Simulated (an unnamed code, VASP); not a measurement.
**Ba2MgH6: VASP beside the unnamed code**

Aim: how closely do two programs agree when they are given the same cell, functional and k mesh? The cell is taken from a series of runs on this material, whose earlier steps may have relaxed, scaled, displaced or heated it; both programs get it as it stands.

Main program and level: unnamed code; plane waves, with VASP 6.6.1 beside it; G0W0 gap at LDA.

## 1. The structure

It takes space group P-3m1 (No. 164, trigonal). Conventional cell: a = 5.718 Å, b = 5.718 Å, c = 4.538 Å, α = 90.00°, β = 90.00°, γ = 120.00°. Ba has 12 H at 2.75 to 2.87 Å nearest. Mg has 6 H at 1.97 Å nearest. H has 1 Mg at 1.97 Å and 4 H at 2.65 to 2.80 Å and 4 Ba at 2.75 to 2.87 Å nearest. Farther neighbours are not listed.

Coordinates:

```xyz
9
Lattice="5.7178 0.0000 0.0000 -2.8589 4.9518 0.0000 0.0000 0.0000 4.5383" Properties=species:S:1:pos:R:3 pbc="T T T"
Ba    2.8589    1.6506    1.2119
Ba    0.0000    3.3012    3.3264
Mg    0.0000    0.0000    0.0000
H     2.8589    3.2646    3.5187
H     4.2566    0.8436    3.5187
H     1.4612    0.8436    3.5187
H     0.0000    1.6872    1.0196
H    -1.3977    4.1082    1.0196
H     1.3977    4.1082    1.0196
```

## 2. VASP: G0W0 gap, LDA

Quasiparticle shifts depend on high empty states and on the cores, so they are the hardest test of two PAW sets.

Lines of VASP's logs that name or quote its potential files are left out.

The run reads the wave functions of an earlier VASP run, which isn't shown here.

INCAR

```
SYSTEM = Ba2MgH6
PREC = Accurate
ENCUT = 460
ISMEAR = 0
SIGMA = 0.01
LREAL = .FALSE.
GGA = CA
NBANDS = 103
ALGO = EVGW0
NELMGW = 1
ENCUTGW = 114.29
NOMEGA = 64
PRECFOCK = Fast
NBANDSGW = 26
LWAVE = .FALSE.
LCHARG = .FALSE.
```

POSCAR

```
Ba2MgH6
1.0
    5.7178188869      0.0000000000      0.0000000000
   -2.8589094435      4.9517764103      0.0000000000
    0.0000000000      0.0000000000      4.5383100900
Ba Mg H
2 1 6
Direct
    0.6666666667      0.3333333333      0.2670382600
    0.3333333333      0.6666666667      0.7329617400
    0.0000000000      0.0000000000      0.0000000000
    0.8296344000      0.6592688000      0.7753267100
    0.8296344000      0.1703656000      0.7753267100
    0.3407312000      0.1703656000      0.7753267100
    0.1703656000      0.3407312000      0.2246732900
    0.1703656000      0.8296344000      0.2246732900
    0.6592688000      0.8296344000      0.2246732900
```

KPOINTS

```
Automatic mesh
0
Gamma
3 3 2
0 0 0
```

PAW data sets: Ba_sv_GW, Mg_sv_GW and H_GW (LDA family, release 64).

On the command line:

```bash
$ export OMP_NUM_THREADS=3
$ mpirun -np 1 vasp_std
```

Numbers of over 12 decimals in the logs are rounded to 6 here.

Output:

```text
[banner, memory and clock lines left out]
running    1 mpi-ranks, on    1 nodes
 distrk:  each k-point on    1 cores,    1 groups
 distr:  one band on    1 cores,    1 groups
 Offloading initialized ...    1 GPUs detected
 POSCAR found type information on POSCAR BaMgH
 POSCAR found :  3 types and       9 ions
|                                                                             |
|           W    W    AA    RRRRR   N    N  II  N    N   GGGG   !!!           |
|           W    W   A  A   R    R  NN   N  II  NN   N  G    G  !!!           |
|           W    W  A    A  R    R  N N  N  II  N N  N  G       !!!           |
|           W WW W  AAAAAA  RRRRR   N  N N  II  N  N N  G  GGG   !            |
|           WW  WW  A    A  R   R   N   NN  II  N   NN  G    G                |
|           W    W  A    A  R    R  N    N  II  N    N   GGGG   !!!           |
|                                                                             |
|     The default for ENCUTGWSOFT is different in this version of VASP.       |
|     please manually set ENCUTGWSOFT =114.29 in the INCAR file.              |
|                                                                             |

 LDA part: xc-table for (Slater(with rela. corr.)+CA(PZ))
 , standard interpolation
 found WAVECAR, reading the header
 POSCAR, INCAR and KPOINTS ok, starting setup
 FFT: planning ... GRIDC
 FFT: planning ... GRID_SOFT
 FFT: planning ... GRID
 reading WAVECAR
 the WAVECAR file was read successfully
 initial charge from wavefunction

 The Fermi energy was updated, please check that it is located mid-gap
 values below the HOMO (VB) or above the LUMO (CB) will cause erroneous energies
 E-fermi :   3.5313

 calculate exact exchange contribution
 the WAVEDER file was read successfully
energies w=
    0.000    0.000    1.146    0.000    2.289    0.000    3.428    0.000
    4.559    0.000    5.682    0.000    6.794    0.000    7.893    0.000
    8.980    0.000   10.053    0.000   11.111    0.000   12.155    0.000
   13.186    0.000   14.203    0.000   15.207    0.000   16.199    0.000
   17.181    0.000   18.153    0.000   19.118    0.000   20.076    0.000
   21.029    0.000   21.980    0.000   22.930    0.000   23.880    0.000
   24.834    0.000   25.793    0.000   26.760    0.000   27.737    0.000
   28.727    0.000   29.732    0.000   30.756    0.000   31.802    0.000
   32.874    0.000   33.975    0.000   35.110    0.000   36.284    0.000
   37.502    0.000   38.769    0.000   40.094    0.000   41.483    0.000
   42.945    0.000   44.490    0.000   46.130    0.000   47.878    0.000
   49.750    0.000   51.765    0.000   53.944    0.000   56.314    0.000
   58.907    0.000   61.762    0.000   64.925    0.000   68.457    0.000
   72.431    0.000   76.943    0.000   82.116    0.000   88.112    0.000
   95.150    0.000  103.530    0.000  113.678    0.000  126.219    0.000
  142.104    0.000  162.858    0.000  191.093    0.000  231.683    0.000
 responsefunction array rank=     358
 LDA part: xc-table for (Slater(with rela. corr.)+CA(PZ))
 , standard interpolation

 allocating  64 responsefunctions rank=   358
 shmem allocating  64 responsefunctions rank=   358
 response function shared by NCSHMEM nodes    1
 Doing            64  frequencies on each core in blocks of            64
NQ=   1    0.0000    0.0000    0.0000,
|.........|.........|.........|.........|.........|.........|.........|.........
 performed         87000 updates of chi_q(r,r)
 total number of BLAS operations         87.93 Gflops
NQ=   2    0.3333    0.0000    0.0000,
|.........|.........|.........|.........|.........|.........|.........|.........
 performed        238000 updates of chi_q(r,r)
 total number of BLAS operations        233.02 Gflops
NQ=   3    0.3333    0.3333    0.0000,
|.........|.........|.........|.........|.........|.........|.........|.........
 performed        346000 updates of chi_q(r,r)
 total number of BLAS operations        343.78 Gflops
NQ=   4    0.0000    0.0000    0.5000,
|.........|.........|.........|.........|.........|.........|.........|.........
 performed        433000 updates of chi_q(r,r)
 total number of BLAS operations        426.35 Gflops
NQ=   5    0.3333    0.0000    0.5000,
|.........|.........|.........|.........|.........|.........|.........|.........
 performed        584000 updates of chi_q(r,r)
 total number of BLAS operations        581.67 Gflops
NQ=   6    0.3333    0.3333    0.5000,
|.........|.........|.........|.........|.........|.........|.........|.........
 performed        692000 updates of chi_q(r,r)
 total number of BLAS operations        690.59 Gflops
 resolving degeneracies of screened two electron integrals

 calculate QP shifts <psi_nk| G(iteration)W_0 |psi_nk>: iteration 1
 entering main loop
```

Hardware: 1 × NVIDIA H100 80GB HBM3 (shared with other runs) with 1 MPI rank × 3 threads of AMD EPYC 7R13 (Zen 3), shared host.

From OUTCAR (step 2):

```text
ion  position               nearest neighbor table
   1  0.667  0.333  0.267-
   2  0.333  0.667  0.733-
   3  0.000  0.000  0.000-
   4  0.830  0.659  0.775-
   5  0.830  0.170  0.775-
   6  0.341  0.170  0.775-
   7  0.170  0.341  0.225-
   8  0.170  0.830  0.225-
   9  0.659  0.830  0.225-

  LATTYP: Found a hexagonal cell.
 ALAT       =     5.7178188869
 C/A-ratio  =     0.7937135086

 Subroutine GETGRP returns: Found 12 space group operations
 (whereof 12 operations were pure point group operations)

The static configuration has the point symmetry D_3d.

 Found      6 irreducible k-points:

   k-points           NKPTS =      6   k-points in BZ     NKDIM =     18   number of bands    NBANDS=    103

   dimension x,y,z NGX =    40 NGY =   40 NGZ =   32
   dimension x,y,z NGXF=    80 NGYF=   80 NGZF=   64

   ENCUT  =  460.0 eV  33.81 Ry    5.81 a.u.  10.00 10.00  7.94*2*pi/ulx,y,z

   NELECT =      36.0000    total number of electrons

  energy-cutoff  :      460.00
  volume of cell :      128.49
      direct lattice vectors                 reciprocal lattice vectors
     5.717818887  0.000000000  0.000000000     0.174891863  0.100973864 -0.000000000
    -2.858909443  4.951776410  0.000000000     0.000000000  0.201947729  0.000000000
     0.000000000  0.000000000  4.538310090     0.000000000 -0.000000000  0.220346336

 k-points in reciprocal lattice and weights: Automatic mesh
   0.00000000  0.00000000  0.00000000       0.056
   0.33333333  0.00000000  0.00000000       0.333
   0.33333333  0.33333333  0.00000000       0.111
   0.00000000  0.00000000  0.50000000       0.056
   0.33333333  0.00000000  0.50000000       0.333
   0.33333333  0.33333333  0.50000000       0.111

 E-fermi :   3.5313

 QP shifts <psi_nk| G(iteration)W_0 |psi_nk>: iteration 1
 for sc-GW calculations column KS-energies equals QP-energies in previous step
 and V_xc(KS)=  KS-energies - (<T + V_ion + V_H > + <T+V_H+V_ion>^1  + <V_x>^1)
 k-point   1 :       0.0000    0.0000    0.0000
  band No.  KS-energies  QP-energies   sigma(KS)   V_xc(KS)     V^pw_x(r,r')   Z            occupation Imag(sigma)
    ...
     15       0.1121      -0.6372     -11.6763     -10.6711     -14.4312       0.7455       2.0000       0.3801
     16       0.1121      -0.6372     -11.6763     -10.6711     -14.4312       0.7455       2.0000       0.3801
     17       2.1490       1.5138     -11.8055     -10.9716     -13.9881       0.7616       2.0000       0.2607
     18       2.1490       1.5138     -11.8055     -10.9716     -13.9881       0.7616       2.0000       0.2607
     19       4.8199       5.9593      -7.7081      -9.1218      -4.5422       0.8059       0.0000      -0.2300
     20       5.9641       7.3598      -8.0422      -9.8112      -4.3299       0.7890       0.0000      -0.3130
     21       5.9641       7.3598      -8.0422      -9.8112      -4.3299       0.7890       0.0000      -0.3130
     22       7.4400       9.0308      -8.1426     -10.1557      -4.3841       0.7902       0.0000      -0.3357
    ...

 k-point   2 :       0.3333    0.0000    0.0000
  band No.  KS-energies  QP-energies   sigma(KS)   V_xc(KS)     V^pw_x(r,r')   Z            occupation Imag(sigma)
    ...
     15       0.1936      -0.5102     -11.2352     -10.2975     -13.8900       0.7506       2.0000       0.3728
     16       0.6149      -0.1094     -11.8991     -10.9368     -14.5061       0.7527       2.0000       0.3381
     17       1.7428       1.0824     -11.6403     -10.7693     -13.8953       0.7582       2.0000       0.2814
     18       2.2427       1.5921     -11.8592     -11.0060     -14.0175       0.7625       2.0000       0.2548
     19       5.4729       6.7166      -7.7889      -9.3525      -4.3364       0.7954       0.0000      -0.2746
     20       5.6110       6.9339      -8.0102      -9.6843      -4.4278       0.7902       0.0000      -0.2932
     21       5.9840       7.2589      -8.0744      -9.6769      -4.6824       0.7955       0.0000      -0.2708
     22       6.2425       7.5667      -8.2183      -9.8924      -4.7682       0.7910       0.0000      -0.2853
    ...

 k-point   3 :       0.3333    0.3333    0.0000
  band No.  KS-energies  QP-energies   sigma(KS)   V_xc(KS)     V^pw_x(r,r')   Z            occupation Imag(sigma)
    ...
     15      -0.3420      -1.0753     -11.5969     -10.6137     -14.4861       0.7458       2.0000       0.4158
     16       1.3081       0.6581     -11.4835     -10.6251     -13.7640       0.7571       2.0000       0.2931
     17       1.3081       0.6581     -11.4835     -10.6251     -13.7640       0.7571       2.0000       0.2931
     18       2.0284       1.3241     -11.9181     -10.9883     -14.2032       0.7574       2.0000       0.2735
     19       4.8838       6.0854      -7.6810      -9.1893      -4.2767       0.7967       0.0000      -0.2623
     20       5.9406       7.2082      -8.3224      -9.9203      -4.9760       0.7933       0.0000      -0.2755
     21       6.1458       7.4986      -8.0540      -9.7607      -4.5308       0.7926       0.0000      -0.2875
     22       6.1458       7.4986      -8.0540      -9.7607      -4.5308       0.7926       0.0000      -0.2875
    ...

 k-point   4 :       0.0000    0.0000    0.5000
  band No.  KS-energies  QP-energies   sigma(KS)   V_xc(KS)     V^pw_x(r,r')   Z            occupation Imag(sigma)
    ...
     15       0.1406      -0.5686     -11.4897     -10.5397     -14.1417       0.7465       2.0000       0.3719
     16       0.1406      -0.5686     -11.4897     -10.5397     -14.1417       0.7465       2.0000       0.3719
     17       0.7126       0.0380     -11.1260     -10.2303     -13.5126       0.7531       2.0000       0.3262
     18       0.7126       0.0380     -11.1260     -10.2303     -13.5126       0.7531       2.0000       0.3262
     19       6.9210       8.3368      -8.1540      -9.9407      -4.6591       0.7924       0.0000      -0.2783
     20       7.1756       8.4423      -7.3097      -8.9042      -3.7922       0.7944       0.0000      -0.2830
     21       7.5345       8.8994      -8.1688      -9.8972      -4.5225       0.7897       0.0000      -0.3407
     22       7.5345       8.8994      -8.1688      -9.8972      -4.5225       0.7897       0.0000      -0.3407
    ...

[... 2 further parts left out ...]
```

## A fault in the set-up: too few frequencies

The frequency grid of VASP's run of step 2 drew no warning, which doesn't mean that it is fine enough. The input set NOMEGA = 64 and nothing else about the grid, which reaches 232 eV with a spacing of 1.07 eV near 10 eV. A coarse grid also brings a wide broadening, because the default CSHIFT goes as OMEGAMAX/NOMEGA, and that shifts the quasiparticle levels.

The rerun takes more frequencies, sets the end of the grid's dense part (OMEGAMAX), and fixes CSHIFT so that grid and broadening can be tested one at a time. After a fresh ground state and empty bands, the GW step runs with these changes:

```diff
-NBANDS = 103
+NBANDS = 104
-NOMEGA = 64
+NOMEGA = 384
+MAXMEM = 1400
+OMEGAMAX = 30
+CSHIFT = 0.2
```

MAXMEM only caps each rank's memory. NBANDS is rounded up to a multiple of the ranks. Started by `mpirun -np 8 vasp_std`, it gives these band edges in OUTCAR:

```text
 k-point   2 :       0.3333    0.0000    0.0000
  band No.  KS-energies  QP-energies   sigma(KS)   V_xc(KS)     V^pw_x(r,r')   Z            occupation Imag(sigma)
    ...
     18       2.2427       1.6435     -11.7992     -11.0060     -14.0175       0.7555       2.0000       0.0404
    ...
 k-point   1 :       0.0000    0.0000    0.0000
  band No.  KS-energies  QP-energies   sigma(KS)   V_xc(KS)     V^pw_x(r,r')   Z            occupation Imag(sigma)
    ...
     19       4.8199       5.8558      -7.8272      -9.1218      -4.5422       0.8001       0.0000      -0.0381
```

The series that tests it:

| run | NOMEGA | OMEGAMAX (eV) | CSHIFT (eV) | spacing near 10 eV (eV) | gap (eV) |
| --- | --- | --- | --- | --- | --- |
| first run | 64 | default | default | 1.07 | 4.367 |
| the same again | 64 | default | default | 1.07 | 4.365 |
| test | 192 | 30 | 0.4 | 0.30 | 4.226 |
| test | 192 | 30 | 0.2 | 0.30 | 4.212 |
| rerun | 384 | 30 | 0.2 | 0.15 | 4.212 |

Doubling the grid from 192 to 384 points moves the gap by 1 meV. Halving the broadening from 0.4 to 0.2 eV moves it by 15 meV. That leaves about 0.02 eV of doubt from the frequency integration. Differences are taken before rounding. The first run was on 1 × NVIDIA H100 80GB HBM3 (shared with other runs) with 1 MPI rank × 3 threads of AMD EPYC 7R13 (Zen 3), shared host. The new runs used another build of VASP 6.6.1, on 8 MPI ranks of AMD EPYC (Zen 3) in a virtual machine, shared host.

The quasiparticle gap on this mesh is 4.21 eV, not 4.37 eV: the first grid put it 0.15 eV (4 %) too high. The smallest direct gap goes from 4.45 to 4.29 eV. Anything else that rests on VASP's first quasiparticle levels still carries the first grid's error. Convergence in the bands, the response cutoff and the k mesh is a separate matter, which this test doesn't settle.

[end of part 1 of 2]

[Lines on the potential files, build, host, timing and source positions are cut from VASP's logs without a mark.]

[Logs are printed without paths, hosts, clocks, repeated set-up lines and the standing remarks that a program may print on its own settings, such as how far it seeks lower states.]

[Hosts, paths, dates, database ids (printed as entryN), source tags and the programs' standing remarks are cut or masked in the printed files.]
